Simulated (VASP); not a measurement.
# Si7Ge (P-43m) in VASP: dielectric tensor with r2SCAN

Aim: the dielectric tensor of Si7Ge with r2SCAN.

Everything below comes from runs of VASP 6.6.1. Logs are shortened: lines on timing, memory, paths and dates and some standing lists are left out, and cuts for length are marked.

## Step 1: The cell of the first run

It takes space group P-43m (No. 215, cubic). The conventional cell has a = 5.468 Å, b = 5.468 Å, c = 5.468 Å, α = 90.00°, β = 90.00°, γ = 90.00°. Within 3.1 Å of Si (site symmetry 3m) lie 3 Si at 2.36 Å and 1 Ge at 2.39 Å. Within 3.1 Å of Si (site symmetry -42m) lie 4 Si at 2.36 Å. Within 3.2 Å of Ge (site symmetry -43m) lie 4 Si at 2.39 Å.

## Step 2: Dielectric tensor, r2SCAN

File INCAR:

```
SYSTEM = Si7Ge
PREC = Accurate ; ENCUT = 520
EDIFF = 1E-8 ; ISMEAR = 0
SIGMA = 0.01 ; LREAL = .FALSE.
LASPH = .TRUE. ; NELM = 100
ALGO = Normal ; ISIF = 2
LWAVE = .FALSE. ; LCHARG = .FALSE.
METAGGA = R2SCAN ; LMIXTAU = .TRUE.
LCALCEPS = .TRUE.
```

File KPOINTS:

```
Automatic mesh
0
G
  4 4 4
  0 0 0
```

File POSCAR:

```
Si7Ge
1.0
    5.4684065189      0.0000000000      0.0000000000
    0.0000000000      5.4684065189      0.0000000000
    0.0000000000      0.0000000000      5.4684065189
Si Ge
7 1
Direct
    0.2524916470      0.2524916470      0.2524916470
    0.0000000000      0.5000000000      0.5000000000
    0.5000000000      0.5000000000      0.0000000000
    0.5000000000      0.0000000000      0.5000000000
    0.7475083530      0.2524916470      0.7475083530
    0.7475083530      0.7475083530      0.2524916470
    0.2524916470      0.7475083530      0.7475083530
    0.0000000000      0.0000000000      0.0000000000
```

Potentials or basis: VASP PAW PBE potentials, release 64 (Si, Ge_d).

Started as:

```bash
$ cat potpaw_PBE.64/Si/POTCAR potpaw_PBE.64/Ge_d/POTCAR > POTCAR
$ mpirun -np 1 vasp_std > vasp.out
```

OUTCAR:

```text
SYSTEM = Si7Ge
   PREC = Accurate
   ENCUT = 520
   EDIFF = 1E-8
   ISMEAR = 0
   LREAL = .FALSE.
   LASPH = .TRUE.
   NELM = 100
   ISIF = 2
   METAGGA = R2SCAN

 ion  position               nearest neighbor table
   1  0.252  0.252  0.252-   2 2.36   3 2.36   4 2.36   8 2.39
   2  0.000  0.500  0.500-   1 2.36   5 2.36   6 2.36   7 2.36
   3  0.500  0.500  0.000-   1 2.36   5 2.36   6 2.36   7 2.36
   4  0.500  0.000  0.500-   1 2.36   5 2.36   6 2.36   7 2.36
   5  0.748  0.252  0.748-   2 2.36   3 2.36   4 2.36   8 2.39
   6  0.748  0.748  0.252-   2 2.36   3 2.36   4 2.36   8 2.39
   7  0.252  0.748  0.748-   2 2.36   3 2.36   4 2.36   8 2.39
   8  0.000  0.000  0.000-   1 2.39   5 2.39   6 2.39   7 2.39

  LATTYP: Found a simple cubic cell.
 ALAT       =     5.4684065189

  Lattice vectors:

 A1 = (   5.4684065189,   0.0000000000,   0.0000000000)
 A2 = (   0.0000000000,   5.4684065189,   0.0000000000)
 A3 = (   0.0000000000,   0.0000000000,   5.4684065189)

Analysis of symmetry for initial positions (statically):
=====================================================================
 Subroutine PRICEL returns:
 Original cell was already a primitive cell.

 Routine SETGRP: Setting up the symmetry group for a
 simple cubic supercell.

 Subroutine GETGRP returns: Found 24 space group operations
 (whereof 24 operations were pure point group operations)
 out of a pool of 48 trial point group operations.

The static configuration has the point symmetry T_d .

Analysis of symmetry for dynamics (positions and initial velocities):
=====================================================================
 Subroutine PRICEL returns:
 Original cell was already a primitive cell.

 Routine SETGRP: Setting up the symmetry group for a
 simple cubic supercell.

 Subroutine GETGRP returns: Found 24 space group operations
 (whereof 24 operations were pure point group operations)
 out of a pool of 48 trial point group operations.

The dynamic configuration has the point symmetry T_d .

 Subroutine INISYM returns: Found 24 space group operations
 (whereof 24 operations are pure point group operations),
 and found     1 'primitive' translations

----------------------------------------------------------------------------------------

                                     Primitive cell

  volume of cell :     163.5243

  direct lattice vectors                    reciprocal lattice vectors
     5.468406519  0.000000000  0.000000000     0.182868628  0.000000000  0.000000000
     0.000000000  5.468406519  0.000000000     0.000000000  0.182868628  0.000000000
     0.000000000  0.000000000  5.468406519     0.000000000  0.000000000  0.182868628

  length of vectors
     5.468406519  5.468406519  5.468406519     0.182868628  0.182868628  0.182868628

  position of ions in fractional coordinates (direct lattice)
     0.252491647  0.252491647  0.252491647
     0.000000000  0.500000000  0.500000000
     0.500000000  0.500000000  0.000000000
     0.500000000  0.000000000  0.500000000
     0.747508353  0.252491647  0.747508353
     0.747508353  0.747508353  0.252491647
     0.252491647  0.747508353  0.747508353
     0.000000000  0.000000000  0.000000000

  ion indices of the primitive-cell ions
   primitive index   ion index
                 1           1
                 2           2
                 3           3
                 4           4
                 5           5
                 6           6
                 7           7
                 8           8

----------------------------------------------------------------------------------------

 KPOINTS: Automatic mesh

Automatic generation of k-mesh.
 Grid dimensions read from file:
 generate k-points for:    4    4    4

 Generating k-lattice:

  Cartesian coordinates                     Fractional coordinates (reciprocal lattice)
     0.045717157  0.000000000  0.000000000     0.250000000  0.000000000  0.000000000
     0.000000000  0.045717157  0.000000000     0.000000000  0.250000000  0.000000000
     0.000000000  0.000000000  0.045717157     0.000000000  0.000000000  0.250000000

  Length of vectors
     0.045717157  0.045717157  0.045717157

  Shift w.r.t. Gamma in fractional coordinates (k-lattice)
     0.000000000  0.000000000  0.000000000

 Subroutine IBZKPT returns following result:
 ===========================================

 Found     10 irreducible k-points:

 Following reciprocal coordinates:
            Coordinates               Weight
  0.000000  0.000000  0.000000      1.000000
  0.250000  0.000000  0.000000      6.000000
  0.500000  0.000000  0.000000      3.000000
  0.250000  0.250000  0.000000     12.000000
  0.500000  0.250000  0.000000     12.000000
  0.500000  0.500000  0.000000      3.000000
  0.250000  0.250000  0.250000      8.000000
  0.500000  0.250000  0.250000     12.000000
  0.500000  0.500000  0.250000      6.000000
  0.500000  0.500000  0.500000      1.000000
   k-points           NKPTS =     10   k-points in BZ     NKDIM =     10   number of bands    NBANDS=     26
   number of dos      NEDOS =    301   number of ions     NIONS =      8
   total plane-waves  NPLWV =  74088
   dimension x,y,z NGX =    42 NGY =   42 NGZ =   42
   dimension x,y,z NGXF=    84 NGYF=   84 NGZF=   84
   ions per type =               7   1
   NGX,Y,Z   is equivalent  to a cutoff of  12.77, 12.77, 12.77 a.u.
   NGXF,Y,Z  is equivalent  to a cutoff of  25.54, 25.54, 25.54 a.u.
 SYSTEM =  Si7Ge
   PREC   = accura    normal or accurate (medium, high low for compatibility)
   ISTART =      0    job   : 0-new  1-cont  2-samecut
   ICHARG =      2    charge: 1-file 2-atom 10-const
   ISPIN  =      1    spin polarized calculation?
   LNONCOLLINEAR =      F non collinear calculations
   LSORBIT =      F    spin-orbit coupling
   LASPH  =      T    aspherical Exc in radial PAW
   ENCUT  =  520.0 eV  38.22 Ry    6.18 a.u.  10.17 10.17 10.17*2*pi/ulx,y,z
   NELM   =    100;   NELMIN=  2; NELMDL= -5     # of ELM steps
   EDIFF  = 0.1E-07   stopping-criterion for ELM
   LREAL  =      F    real-space projection
   EDIFFG = 0.1E-06   stopping-criterion for IOM
   NSW    =      0    number of steps for IOM
   IBRION =     -1    ionic relax: 0-MD 1-quasi-New 2-CG
   NFREE  =      0    steps in history (QN), initial steepest desc. (CG)
   ISIF   =      2    stress and relaxation
   ISYM   =      2    0-nonsym 1-usesym 2-fastsym
   POTIM  = 0.5000    time-step for ionic-motion
   TEBEG  =    0.0;   TEEND  =   0.0 temperature during run
   PSTRESS=    0.0 pullay stress
   NELECT =      42.0000    total number of electrons
   NUPDOWN=      -1.0000    fix difference up-down
   EMIN   =  10.00;   EMAX   =-10.00  energy-range for DOS
   EFERMI =   0.00;   METHOD = LEGACY
   ISMEAR =     0;   SIGMA  =   0.01  broadening in eV -4-tet -1-fermi 0-gaus
   EFERMI_NEDOS =   21; number of points for ismear=-14 and -15
   IALGO  =     38    algorithm
   IMIX   =      4    mixing-type and parameters
     AMIX     =   0.40;   BMIX     =  1.00
     AMIX_MAG =   1.60;   BMIX_MAG =  1.00
  volume/ion in A,a.u.               =      20.44       137.94
  Fermi-wavevector in a.u.,A,eV,Ry     =   1.040632  1.966509 14.733950  1.082915
  Thomas-Fermi vector in A             =   2.175216
   LORBIT       =      0    0 simple, 1 ext, 2 COOP (PROOUT), +10 PAW based schemes
   METAGGA = R2SCAN    functional components
   LHFCALC =     F    Hartree Fock is set to
   AEXX    =    0.0000 exact exchange contribution
   IVDW    =     0    specifies the selected vdW correction
   LEPSILON=     F    determine dielectric tensor
   LRPA    =     F    only Hartree local field effects (RPA)
   LRPA       =     F
 non-spin polarized calculation
 Gauss-broadening in eV      SIGMA  =   0.01
  energy-cutoff  :      520.00
  volume of cell :      163.52
 maximum number of plane-waves:      4436
 NGX is ok and might be reduce to    42
   NGX = 21   NGY = 21   NGZ = 21

 Total electronic dipole moment: p[elc]=(     0.00000    -0.00000    -0.00000 ) |e| Angst

 number of electron      42.0000023 magnetization

 Free energy of the ion-electron system (eV)
  ---------------------------------------------------
  ext. energy  EPLUGINS =         0.00000000
  ---------------------------------------------------
  free energy    TOTEN  =       -75.24341032 eV

  energy without entropy =      -75.24341032  energy(sigma->0) =      -75.24341032

 E-fermi :   5.6379     XC(G=0):  -9.9717

 val. band max:        5.5572799485   @ k =   0.0000   0.0000   0.0000
 cond. band min:   10000.0000000000   @ k =   0.0000   0.0000   0.0000
 fundamental gap:   9994.4427200515
 Fermi energy:         5.6378557656

 k-point     1 :       0.0000    0.0000    0.0000
  band No.  band energies     occupation
      1     -19.2351      2.00000
      2     -19.2345      2.00000
      3     -19.2338      2.00000
      4     -19.2041      2.00000
      5     -19.2040      2.00000
      6      -7.0443      2.00000
[... 18 lines left out ...]
     25   10000.0000      0.00000
     26   10000.0000      0.00000
[... 557 lines left out ...]
      4     -19.2039      2.00000
      5     -19.2038      2.00000
      6      -5.0966      2.00000
[... 18 lines left out ...]
     25   10000.0000      0.00000
     26   10000.0000      0.00000

------------------------ aborting loop because EDIFF is reached ----------------------------------------

            Ionic dipole moment: p[ion]=(   -21.87363   -21.87363   -21.87363 ) |e| Angst

 Total electronic dipole moment: p[elc]=(     0.00000    -0.00000     0.09680 ) |e| Angst

 MACROSCOPIC STATIC DIELECTRIC TENSOR (including local field effects)
 ------------------------------------------------------
          11.712234     0.000000     0.000000
           0.000000    11.712234    -0.000000
           0.000000    -0.000000    11.712234
 ------------------------------------------------------

 PIEZOELECTRIC TENSOR (including local field effects) (e Angst)
          XX          YY          ZZ          XY          YZ          ZX
  --------------------------------------------------------------------------------
  x     0.00000     0.00000    -0.00000    -0.00000     0.06524     0.00000
  y     0.00000     0.00000     0.00000     0.00000    -0.00000     0.06524
  z     0.00000    -0.00000     0.00000     0.06524     0.00000    -0.00000

 PIEZOELECTRIC TENSOR (including local field effects) (C/m^2)
          XX          YY          ZZ          XY          YZ          ZX
  --------------------------------------------------------------------------------
  x     0.00000     0.00000    -0.00000    -0.00000     0.00639     0.00000
  y     0.00000     0.00000     0.00000     0.00000    -0.00000     0.00639
  z     0.00000    -0.00000     0.00000     0.00639     0.00000    -0.00000

 BORN EFFECTIVE CHARGES (including local field effects) (in |e|, cummulative output)
 ---------------------------------------------------------------------------------
 ion    1
    1     0.02426     0.02199     0.02199
    2     0.02199     0.02426     0.02199
    3     0.02199     0.02199     0.02426
 ion    2
    1     0.00663    -0.00000     0.00000
    2     0.00000    -0.06606    -0.00000
    3    -0.00000     0.00000    -0.06606
 ion    3
    1    -0.06606    -0.00000     0.00000
    2     0.00000    -0.06606    -0.00000
    3    -0.00000     0.00000     0.00663
 ion    4
    1    -0.06606     0.00000     0.00000
    2     0.00000     0.00663     0.00000
    3     0.00000    -0.00000    -0.06606
 ion    5
    1     0.02426    -0.02199     0.02199
    2    -0.02199     0.02426    -0.02199
    3     0.02199    -0.02199     0.02426
 ion    6
    1     0.02426     0.02199    -0.02199
    2     0.02199     0.02426    -0.02199
    3    -0.02199    -0.02199     0.02426
 ion    7
    1     0.02426    -0.02199    -0.02199
    2    -0.02199     0.02426     0.02199
    3    -0.02199     0.02199     0.02426
 ion    8
    1     0.02845    -0.00000     0.00000
    2     0.00000     0.02845     0.00000
    3    -0.00000     0.00000     0.02845

  FORCE on cell =-STRESS in cart. coord.  units (eV):
  Direction    XX          YY          ZZ          XY          YZ          ZX
  --------------------------------------------------------------------------------------
  -------------------------------------------------------------------------------------
  Total       -0.1728421     -0.1728421     -0.1728421      0.0000000     -0.0000000      0.0000000
  in kB       -1.6934713     -1.6934713     -1.6934713      0.0000000     -0.0000000      0.0000000
  external PRESSURE =      -1.6934713 kB  Pullay stress =       0.0000000 kB

 VOLUME and BASIS-vectors are now :
 -----------------------------------------------------------------------------
  energy-cutoff  :      520.00
  volume of cell :      163.52
      direct lattice vectors                 reciprocal lattice vectors
     5.468406519  0.000000000  0.000000000     0.182868628  0.000000000  0.000000000
     0.000000000  5.468406519  0.000000000     0.000000000  0.182868628  0.000000000
     0.000000000  0.000000000  5.468406519     0.000000000  0.000000000  0.182868628

 POSITION                                       TOTAL-FORCE (eV/Angst)
 -----------------------------------------------------------------------------------
      1.38073      1.38073      1.38073         0.004842      0.004842      0.004842
      0.00000      2.73420      2.73420        -0.000000     -0.000000      0.000000
      2.73420      2.73420      0.00000        -0.000000     -0.000000      0.000000
      2.73420      0.00000      2.73420        -0.000000     -0.000000      0.000000
      4.08768      1.38073      4.08768        -0.004842      0.004842     -0.004842
      4.08768      4.08768      1.38073        -0.004842     -0.004842      0.004842
      1.38073      4.08768      4.08768         0.004842     -0.004842     -0.004842
      0.00000      0.00000      0.00000        -0.000000     -0.000000      0.000000
 -----------------------------------------------------------------------------------
    total drift:                               -0.000000     -0.000000      0.000000

  FREE ENERGIE OF THE ION-ELECTRON SYSTEM (eV)
  ---------------------------------------------------
  free  energy   TOTEN  =       -75.2434103183 eV

  energy  without entropy=      -75.2434103183  energy(sigma->0) =      -75.24341032
```

Run time: 2.1 h. Hardware: 1 thread of Oxide Virtual Turin-like, shared host; peak memory 0.53 GiB.

What came out:

```yaml
Band_gap_on_the_k_mesh: 0.60 eV
Electronic_dielectric_tensor_diagonal: 11.71
Born_charges_mean_of_the_diagonal: Si +0.02, -0.04 (equal values listed once); Ge +0.03 e
```

Electronic dielectric tensor:
```
11.71  0.00  0.00
 0.00 11.71  0.00
 0.00  0.00 11.71
```

Born effective charge tensors (e):
atom 1, Si
```
0.02 0.02 0.02
0.02 0.02 0.02
0.02 0.02 0.02
```
atom 2, Si
```
 0.01  0.00  0.00
 0.00 -0.07  0.00
 0.00  0.00 -0.07
```
atom 3, Si
```
-0.07  0.00  0.00
 0.00 -0.07  0.00
 0.00  0.00  0.01
```
atom 4, Si
```
-0.07  0.00  0.00
 0.00  0.01  0.00
 0.00  0.00 -0.07
```
atom 5, Si
```
 0.02 -0.02  0.02
-0.02  0.02 -0.02
 0.02 -0.02  0.02
```
atom 6, Si
```
 0.02  0.02 -0.02
 0.02  0.02 -0.02
-0.02 -0.02  0.02
```
atom 7, Si
```
 0.02 -0.02 -0.02
-0.02  0.02  0.02
-0.02  0.02  0.02
```
atom 8, Ge
```
0.03 0.00 0.00
0.00 0.03 0.00
0.00 0.00 0.03
```

Dipole moments of the cell (e·Å, modulo the quantum; the electronic one includes what the last applied field induces): ionic -21.874, -21.874, -21.874; electronic 0.000, 0.000, 0.097

Caveat: the gap is small at this level, so the dielectric constant is sensitive to it; semilocal functionals underestimate gaps, and a narrow one can read as zero; the PAW data sets were made with another functional, which shifts forces and pressure a little.

Where the log of VASP gives a gap of about 10000 eV, its empty bands hold a placeholder energy. The results here don't use that gap.

Follow-up:

There is a warning in the output of the VASP run above:

```
One or more components of EFIELD_PEAD are too large for comfort. In
all probability, you are too near to the onset of Zener tunneling.
Possible SOLUTIONS:
) Choose a smaller electric field.
) Use a less dense grid of k-points.
```

The finite field is too strong for this gap and k mesh. Near the onset of Zener tunnelling the polarised state is no longer stable, and the response needn't be linear. A weaker field also needs a tight EDIFF, as the signal shrinks with it.

The run was repeated with this line in the INCAR, all else as before:

```
EFIELD_PEAD = 0.002 0.002 0.002
```

The warning no longer appears.

|  | first run | second run |
| --- | --- | --- |
| electronic dielectric constant, mean of the diagonal | 11.71 | 11.78 |

Here the values hardly move, which could only be known by checking.

Both runs used VASP 6.6.1, the later one in a build with local bug fixes. The second took 33 min on one core of an Intel Xeon 6975P-C, on a shared host.
